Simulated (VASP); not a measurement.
Runs of VASP 6.6.1 on YMgC4N4. The structure is that of space group P-43m (No. 215), or close to it. The cells are those of the table. 

| potentials or basis | cell | k mesh | cutoff (eV) | second run | gap on the mesh (eV) | pressure (GPa) | largest force (eV/Å) |
| --- | --- | --- | --- | --- | --- | --- | --- |
| VASP PAW PBE potentials, release 64 (Y_sv, Mg, C, N) | a = 6.487 Å, 10 atoms | 4 × 4 × 4 | 520 | - | none | (b) | 0.37 |
| VASP PAW PBE potentials, release 64 (Y_sv, Mg_sv, C, N) | a = 6.189 Å, 10 atoms | 4 × 4 × 4 | 600 | valence_matched | none | 6.6 | (a) |
| VASP PAW PBE potentials, release 64 (Y_sv, Mg, C, N) | a = 6.189 Å, 10 atoms | 4 × 4 × 4 | 520 | - | none | 6.7 | 0.77 |
| VASP PAW PBE potentials, release 64 (Y_sv, Mg, C, N) | a = 6.490 Å, 10 atoms | 6 × 6 × 6 | 520 | - | none | 0.2 | 0.37 |

Alike in all rows: task single point; level PBE; no spin polarisation; smearing gaussian 0.1 eV.

Question: Estimate the missing entries.

Answer: (a) 0.80; (b) 0.3.

Caveats: the cutoff is under 1.25 times the usual one of these potentials, so pressure, stress and relaxed cells hold a basis-set (Pulay) error (some runs).

A k mesh can miss the band edges, and the runs leave out spin-orbit coupling on Y.

A gap of «none» marks levels without a gap at the run's occupations.

The runs don't all hold the same shells in valence.

Follow-up:

There is a fault in the input of one of the VASP runs behind these results (YMgC4N4, PBE, 4×4×4 mesh, Y_sv Mg_sv). ENCUT = 600 eV leaves little margin over the default cutoff (ENMAX) of the Mg_sv potential. An incomplete basis shows most in the stress, where it acts as a false pressure (Pulay stress), and so also in a relaxed cell. The usual choice for stresses is about 1.3 times the largest ENMAX.

The run was repeated with this line in the INCAR, all else as before:

```
ENCUT = 650
```

|  | first run | second run |
| --- | --- | --- |
| pressure (GPa) | 6.60 | 6.54 |
| largest force on an atom (eV/Å) | 0.796 | 0.798 |

Here the values hardly move, which could only be known by checking.

Both runs used VASP 6.6.1, the later one in a build with local bug fixes that don't change this comparison. The second took 109 s on one core of an Intel Xeon 6975P-C, on a shared host.

Command line of the runs: `mpirun -np 1 vasp_std > vasp.out`
